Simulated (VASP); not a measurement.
# ZnCd3Se3S (P1) in VASP: relaxation of cell and atoms with PBE

Aim: the relaxation of cell and atoms of ZnCd3Se3S with PBE.

Everything below comes from runs of VASP 6.6.1. Logs are shortened: lines on timing, memory, paths and dates and some standing lists are left out, and cuts for length are marked.

### Step 1. The structure

The typed cell holds 8 atoms: a = 4.066 Å, b = 4.095 Å, c = 14.033 Å, α = 87.59°, β = 90.02°, γ = 119.26°.

The cell was built by a generator and needn't be a form met in nature.

### Step 2. Relaxation of cell and atoms, PBE

Input file INCAR:

```
PREC = Normal
ENCUT = 520
EDIFF = 1E-5
ISMEAR = 0
SIGMA = 0.15
LREAL = Auto
LASPH = True
NELM = 80
ALGO = Fast
ISIF = 3
LWAVE = False
LCHARG = False
GGA = PE
IBRION = 2
NSW = 110
EDIFFG = -0.03
ISYM = 0
KPAR = 4
```

Input file KPOINTS:

```
regular mesh
0
Gamma
  6 6 2
```

Input file POSCAR:

```
ZnCd3Se3S
1.0
    4.0656408100      0.0178792900     -0.0008446400
   -2.0173360100      3.5629090200      0.0875618800
   -0.0027935900      0.3327961400     14.0290457700
Zn Cd Se S
1 3 3 1
Direct
    0.9705888500      0.0017895300      0.9865181400
    0.7343216700      0.3221936200      0.4972209800
    0.3276412800      0.6831913800      0.7691193800
    0.3311164200      0.6736265600      0.2391556500
    0.5966384100      0.3000797700      0.6961566200
    0.9939372500      0.9736076600      0.1868960200
    0.3659943200      0.6993769900      0.4302324700
    0.3191263600      0.6450618500      0.9489682300
```

Potentials or basis: VASP PAW PBE potentials, release 64 (Zn, Cd, Se, S).

Started as:

```console
$ cat potpaw_PBE.64/Zn/POTCAR potpaw_PBE.64/Cd/POTCAR potpaw_PBE.64/Se/POTCAR potpaw_PBE.64/S/POTCAR > POTCAR
$ mpirun -np 4 vasp_std > vasp.out
```

OUTCAR:

```text
PREC = Normal
   ENCUT = 520
   EDIFF = 1E-5
   ISMEAR = 0
   LREAL = Auto
   LASPH = True
   NELM = 80
   ISIF = 3
   GGA = PE
   IBRION = 2
   NSW = 110
   EDIFFG = -0.03
   ISYM = 0

 ion  position               nearest neighbor table
   1  0.971  0.002  0.987-   8 2.34   8 2.39   8 2.55   6 2.81
   2  0.734  0.322  0.497-   7 2.42   7 2.47   7 2.77   5 2.84
   3  0.328  0.683  0.769-   5 2.39   8 2.52   5 2.55   5 2.81
   4  0.331  0.674  0.239-   6 2.34   6 2.45   6 2.64   7 2.69
   5  0.597  0.300  0.696-   3 2.39   3 2.55   3 2.81   2 2.84
   6  0.994  0.974  0.187-   4 2.34   4 2.45   4 2.64   1 2.81
   7  0.366  0.699  0.430-   2 2.42   2 2.47   4 2.69   2 2.77
   8  0.319  0.645  0.949-   1 2.34   1 2.39   3 2.52   1 2.55

IMPORTANT INFORMATION: All symmetrisations will be switched off!
NOSYMM: (Re-)initialisation of all symmetry stuff for point group C_1.

----------------------------------------------------------------------------------------

                                     Primitive cell

  volume of cell :     203.6059

  direct lattice vectors                    reciprocal lattice vectors
     4.065640810  0.017879290 -0.000844640     0.245351741  0.138999155 -0.003248473
    -2.017336010  3.562909020  0.087561880    -0.001233316  0.280134542 -0.006645580
    -0.002793590  0.332796140 14.029045770     0.000022469 -0.001740083  0.071321968

  length of vectors
     4.065680211  4.095318345 14.032992777     0.282008501  0.280216071  0.071343195

  position of ions in fractional coordinates (direct lattice)
     0.970588850  0.001789530  0.986518140
     0.734321670  0.322193620  0.497220980
     0.327641280  0.683191380  0.769119380
     0.331116420  0.673626560  0.239155650
     0.596638410  0.300079770  0.696156620
     0.993937250  0.973607660  0.186896020
     0.365994320  0.699376990  0.430232470
     0.319126360  0.645061850  0.948968230

  ion indices of the primitive-cell ions
   primitive index   ion index
                 1           1
                 2           2
                 3           3
                 4           4
                 5           5
                 6           6
                 7           7
                 8           8

----------------------------------------------------------------------------------------

 KPOINTS: regular mesh

Automatic generation of k-mesh.
 Grid dimensions read from file:
 generate k-points for:    6    6    2

 Generating k-lattice:

  Cartesian coordinates                     Fractional coordinates (reciprocal lattice)
     0.040891957  0.023166526 -0.000541412     0.166666667  0.000000000 -0.000000000
    -0.000205553  0.046689090 -0.001107597     0.000000000  0.166666667  0.000000000
     0.000011235 -0.000870041  0.035660984     0.000000000  0.000000000  0.500000000

  Length of vectors
     0.047001417  0.046702678  0.035671598

  Shift w.r.t. Gamma in fractional coordinates (k-lattice)
     0.000000000  0.000000000  0.000000000

 Subroutine IBZKPT returns following result:
 ===========================================

 Found     40 irreducible k-points:

 Following reciprocal coordinates:
            Coordinates               Weight
  0.000000  0.000000  0.000000      1.000000
  0.166667 -0.000000 -0.000000      2.000000
  0.333333 -0.000000 -0.000000      2.000000
  0.500000 -0.000000  0.000000      1.000000
  0.000000  0.166667 -0.000000      2.000000
  0.166667  0.166667 -0.000000      2.000000
[... 16 lines left out ...]
  0.333333 -0.000000  0.500000      2.000000
  0.500000 -0.000000  0.500000      1.000000
 [... further k-points ...]
   k-points           NKPTS =     40   k-points in BZ     NKDIM =     40   number of bands    NBANDS=     43
   number of dos      NEDOS =    301   number of ions     NIONS =      8
   total plane-waves  NPLWV =  46080
   dimension x,y,z NGX =    24 NGY =   24 NGZ =   80
   dimension x,y,z NGXF=    48 NGYF=   48 NGZF=  160
   ions per type =               1   3   3   1
   NGX,Y,Z   is equivalent  to a cutoff of   9.81,  9.74,  9.48 a.u.
   NGXF,Y,Z  is equivalent  to a cutoff of  19.63, 19.49, 18.95 a.u.
 SYSTEM =  unknown system
   PREC   = normal    normal or accurate (medium, high low for compatibility)
   ISTART =      0    job   : 0-new  1-cont  2-samecut
   ICHARG =      2    charge: 1-file 2-atom 10-const
   ISPIN  =      1    spin polarized calculation?
   LNONCOLLINEAR =      F non collinear calculations
   LSORBIT =      F    spin-orbit coupling
   LASPH  =      T    aspherical Exc in radial PAW
   ENCUT  =  520.0 eV  38.22 Ry    6.18 a.u.   7.56  7.61 26.09*2*pi/ulx,y,z
   NELM   =     80;   NELMIN=  2; NELMDL= -5     # of ELM steps
   EDIFF  = 0.1E-04   stopping-criterion for ELM
   LREAL  =      T    real-space projection
   EDIFFG = -.3E-01   stopping-criterion for IOM
   NSW    =    110    number of steps for IOM
   IBRION =      2    ionic relax: 0-MD 1-quasi-New 2-CG
   NFREE  =      1    steps in history (QN), initial steepest desc. (CG)
   ISIF   =      3    stress and relaxation
   ISYM   =      0    0-nonsym 1-usesym 2-fastsym
   POTIM  = 0.5000    time-step for ionic-motion
   TEBEG  =    0.0;   TEEND  =   0.0 temperature during run
   PSTRESS=    0.0 pullay stress
   NELECT =      72.0000    total number of electrons
   NUPDOWN=      -1.0000    fix difference up-down
   EMIN   =  10.00;   EMAX   =-10.00  energy-range for DOS
   EFERMI =   0.00;   METHOD = LEGACY
   ISMEAR =     0;   SIGMA  =   0.15  broadening in eV -4-tet -1-fermi 0-gaus
   EFERMI_NEDOS =   21; number of points for ismear=-14 and -15
   IALGO  =     68    algorithm
   IMIX   =      4    mixing-type and parameters
     AMIX     =   0.40;   BMIX     =  1.00
     AMIX_MAG =   1.60;   BMIX_MAG =  1.00
  volume/ion in A,a.u.               =      25.45       171.75
  Fermi-wavevector in a.u.,A,eV,Ry     =   1.157681  2.187700 18.234867  1.340225
  Thomas-Fermi vector in A             =   2.294290
   LORBIT       =      0    0 simple, 1 ext, 2 COOP (PROOUT), +10 PAW based schemes
   GGA     = PE    functional components
   LHFCALC =     F    Hartree Fock is set to
   AEXX    =    0.0000 exact exchange contribution
   IVDW    =     0    specifies the selected vdW correction
   LEPSILON=     F    determine dielectric tensor
   LRPA    =     F    only Hartree local field effects (RPA)
 conjugate gradient relaxation of ions
 non-spin polarized calculation
 RMM-DIIS sequential band-by-band and
 Gauss-broadening in eV      SIGMA  =   0.15
  energy-cutoff  :      520.00
  volume of cell :      203.61
 maximum number of plane-waves:      5510
   NGX = 15   NGY = 15   NGZ = 53

--------------------------------------- Ionic step        1  -------------------------------------------

 number of electron      71.9999977 magnetization

 Free energy of the ion-electron system (eV)
  ---------------------------------------------------
  ext. energy  EPLUGINS =         0.00000000
  ---------------------------------------------------
  free energy    TOTEN  =       -21.55124099 eV

  energy without entropy =      -21.54910830  energy(sigma->0) =      -21.55017464

------------------------ aborting loop because EDIFF is reached ----------------------------------------

  FORCE on cell =-STRESS in cart. coord.  units (eV):
  Direction    XX          YY          ZZ          XY          YZ          ZX
  --------------------------------------------------------------------------------------
  -------------------------------------------------------------------------------------
  Total       11.0696470     11.6783465      2.5671712     -0.5476734     -3.1121909     -0.6942654
  in kB       87.1071685     91.8970310     20.2010969     -4.3096475    -24.4898626     -5.4631820
  external PRESSURE =      66.4017655 kB  Pullay stress =       0.0000000 kB
[... 107 lines left out ...]
  FREE ENERGIE OF THE ION-ELECTRON SYSTEM (eV)
  ---------------------------------------------------
  free  energy   TOTEN  =       -22.5477044476 eV

  energy  without entropy=      -22.5449231312  energy(sigma->0) =      -22.54631379

[... ionic steps 4 to 34 ...]

--------------------------------------- Ionic step       35  -------------------------------------------

 number of electron      71.9999933 magnetization

------------------------ aborting loop because EDIFF is reached ----------------------------------------

  FORCE on cell =-STRESS in cart. coord.  units (eV):
  Direction    XX          YY          ZZ          XY          YZ          ZX
  --------------------------------------------------------------------------------------
  -------------------------------------------------------------------------------------
  Total       -0.0073435     -0.0293330      0.0205477      0.0498374     -0.0382891     -0.0318606
  in kB       -0.0537106     -0.2145425      0.1502862      0.3645119     -0.2800473     -0.2330292
  external PRESSURE =      -0.0393223 kB  Pullay stress =       0.0000000 kB
[... 69 lines left out ...]
  energy  without entropy=      -22.8684219211  energy(sigma->0) =      -22.86855955

--------------------------------------- Ionic step       37  -------------------------------------------

 number of electron      71.9999934 magnetization

 Free energy of the ion-electron system (eV)
  ---------------------------------------------------
  ext. energy  EPLUGINS =         0.00000000
  ---------------------------------------------------
  free energy    TOTEN  =       -22.86889687 eV

  energy without entropy =      -22.86862338  energy(sigma->0) =      -22.86876013

 E-fermi :   1.1986     XC(G=0):  -8.8141

 val. band max:        0.9383778192   @ k =   0.0000   0.0000   0.0000
 cond. band min:       1.4226712295   @ k =   0.0000   0.0000   0.0000
 fundamental gap:      0.4842934103
 Fermi energy:         1.1985858166

 k-point     1 :       0.0000    0.0000    0.0000
  band No.  band energies     occupation
      1     -11.6435      2.00000
      2     -11.4401      2.00000
      3     -11.3684      2.00000
      4     -11.1553      2.00000
      5      -6.9442      2.00000
      6      -6.9425      2.00000
[... 1093 lines left out ...]
     42       5.2196      0.00000
     43       6.7012      0.00000

 [... further k-points ...]

------------------------ aborting loop because EDIFF is reached ----------------------------------------

  FORCE on cell =-STRESS in cart. coord.  units (eV):
  Direction    XX          YY          ZZ          XY          YZ          ZX
  --------------------------------------------------------------------------------------
  -------------------------------------------------------------------------------------
  Total        0.0967957      0.0762820      0.0105354     -0.0026602     -0.0059562     -0.0420319
  in kB        0.7087322      0.5585317      0.0771397     -0.0194780     -0.0436110     -0.3077551
  external PRESSURE =       0.4481345 kB  Pullay stress =       0.0000000 kB
[... 23 lines left out ...]
  FREE ENERGIE OF THE ION-ELECTRON SYSTEM (eV)
  ---------------------------------------------------
  free  energy   TOTEN  =       -22.8688968734 eV

  energy  without entropy=      -22.8686233798  energy(sigma->0) =      -22.86876013

 reached required accuracy - stopping structural energy minimisation
```

Wall time 18 min (4 MPI ranks of AMD EPYC 7R13 (Zen 3), shared host); peak memory 0.35 GiB.

What came out:

```
Free energy                            : -22.8689 eV
Relaxed volume                         : 27.35 Å³/atom
Relaxed cell                           : a = 4.238 Å, b = 4.242 Å, c = 14.051 Å, α = 89.99°, β = 89.97°, γ = 119.98°
Space group after relaxing (to 0.05 Å) : Cm (No. 8)
Energy gained by relaxing              : 164.7 meV/atom
Ionic steps                            : 37
Pressure after relaxing                : 0.0 GPa
Largest force after relaxing           : 0.021 eV/Å
Band gap on the k mesh                 : 0.48 eV, direct
```

Forces on the atoms (eV/Å):
```
Zn   0.007  0.007 -0.001
Cd  -0.016 -0.001  0.012
Cd  -0.008  0.007  0.007
Cd   0.002 -0.005  0.005
Se   0.012  0.001 -0.001
Se  -0.006 -0.006 -0.011
Se  -0.003 -0.002 -0.007
S    0.011 -0.001 -0.004
```

The path:
| step | energy change (eV) | largest force (eV/Å) | pressure (GPa) | volume (Å³) |
| --- | --- | --- | --- | --- |
| 1 | 0.0000 | 2.8723 | 6.64 | 203.61 |
| 2 | -0.9288 | 0.7524 | -2.97 | 236.01 |
| 3 | -0.9965 | 1.0063 | -1.47 | 227.74 |
| 4 | -1.1814 | 0.6933 | -0.66 | 222.28 |
| 5 | -1.2522 | 0.3664 | 0.83 | 215.52 |
| 6 | -1.2562 | 0.3582 | 0.54 | 216.90 |
| 7 | -1.2871 | 0.1543 | -0.04 | 219.01 |
| 8 | -1.2879 | 0.1676 | -0.08 | 219.34 |
| 9 | -1.2948 | 0.1107 | -0.01 | 219.02 |
| 10 | -1.3004 | 0.1111 | 0.13 | 218.33 |
| 11 | -1.3043 | 0.0828 | -0.02 | 219.24 |
| 12 | -1.3045 | 0.0746 | -0.12 | 219.49 |
| 13 | -1.3059 | 0.0596 | 0.07 | 218.73 |
| 14 | -1.3059 | 0.0598 | 0.05 | 218.72 |
| 15 | -1.3070 | 0.0409 | 0.02 | 218.88 |
| 16 | -1.3076 | 0.0575 | -0.02 | 219.02 |
| 17 | -1.3080 | 0.1005 | -0.11 | 219.29 |
| 18 | -1.3085 | 0.1002 | -0.05 | 219.19 |
| 19 | -1.3095 | 0.1068 | -0.01 | 218.96 |
| 20 | -1.3104 | 0.1128 | 0.11 | 218.50 |
| 21 | -1.3116 | 0.0642 | 0.06 | 218.71 |
| 22 | -1.3122 | 0.0588 | 0.00 | 218.84 |
| 23 | -1.3130 | 0.0637 | -0.05 | 219.09 |
| 24 | -1.3127 | 0.0899 | -0.15 | 219.60 |
| 25 | -1.3131 | 0.0699 | -0.06 | 219.26 |
| 26 | -1.3141 | 0.0549 | -0.03 | 219.10 |
| 27 | -1.3144 | 0.0523 | 0.01 | 219.03 |
| 28 | -1.3146 | 0.0803 | 0.02 | 218.89 |
| 29 | -1.3158 | 0.0589 | 0.04 | 218.90 |
| 30 | -1.3160 | 0.0540 | 0.03 | 218.90 |
| 31 | -1.3163 | 0.0517 | 0.05 | 218.90 |
| 32 | -1.3170 | 0.0347 | -0.07 | 219.33 |
| 33 | -1.3170 | 0.0338 | -0.06 | 219.36 |
| 34 | -1.3170 | 0.0327 | -0.06 | 219.42 |
| 35 | -1.3174 | 0.0348 | 0.00 | 219.06 |
| 36 | -1.3175 | 0.0343 | 0.00 | 218.99 |
| 37 | -1.3177 | 0.0206 | 0.04 | 218.82 |

Final structure:
```
Zn Cd Se S
1.0
     4.23753    0.00012    0.00138
    -2.11974    3.67491   -0.00130
     0.00315    0.00903   14.05135
Zn Cd Se S
1 3 3 1
Direct
  0.98815 0.99294 0.99411
  0.67249 0.32974 0.50444
  0.32647 0.65974 0.76694
  0.33194 0.66565 0.24221
  0.66009 0.32680 0.69440
  0.99900 0.99942 0.17058
  0.33823 0.66371 0.43206
  0.32299 0.66093 0.94953
```

Checking the settings:

The output of the VASP run above holds a warning:

```
You have a (more or less) 'small supercell' and for smaller cells
it is recommended to use the reciprocal-space projection scheme!
The real-space optimization is not efficient for small cells and it
is also less accurate ...
Therefore, set LREAL=.FALSE. in the INCAR file.
```

LREAL = Auto evaluates the projectors on a real-space grid. That approximation is meant to save time in large cells, and LREAL = .FALSE. avoids its error.

The run was repeated with this line in the INCAR, and nothing else changed:

```
LREAL = .FALSE.
```

The warning no longer appears.

|  | first run | second run |
| --- | --- | --- |
| energy per atom, σ → 0 (eV) | -2.8586 | -2.8586 |
| relaxed volume per atom (Å³) | 27.35 | 27.40 |
| relaxed length of the first cell vector (Å) | 4.238 | 4.245 |
| relaxed length of the second cell vector (Å) | 4.242 | 4.249 |
| relaxed length of the third cell vector (Å) | 14.051 | 14.034 |
| gap on the k mesh (eV) | 0.48 | 0.49 |

Here the values hardly move, which could only be known by checking.

Both runs used VASP 6.6.1, the later one in a build with local bug fixes. The second took 52 min on one core of an Intel Xeon Platinum 8375C, on a shared host.
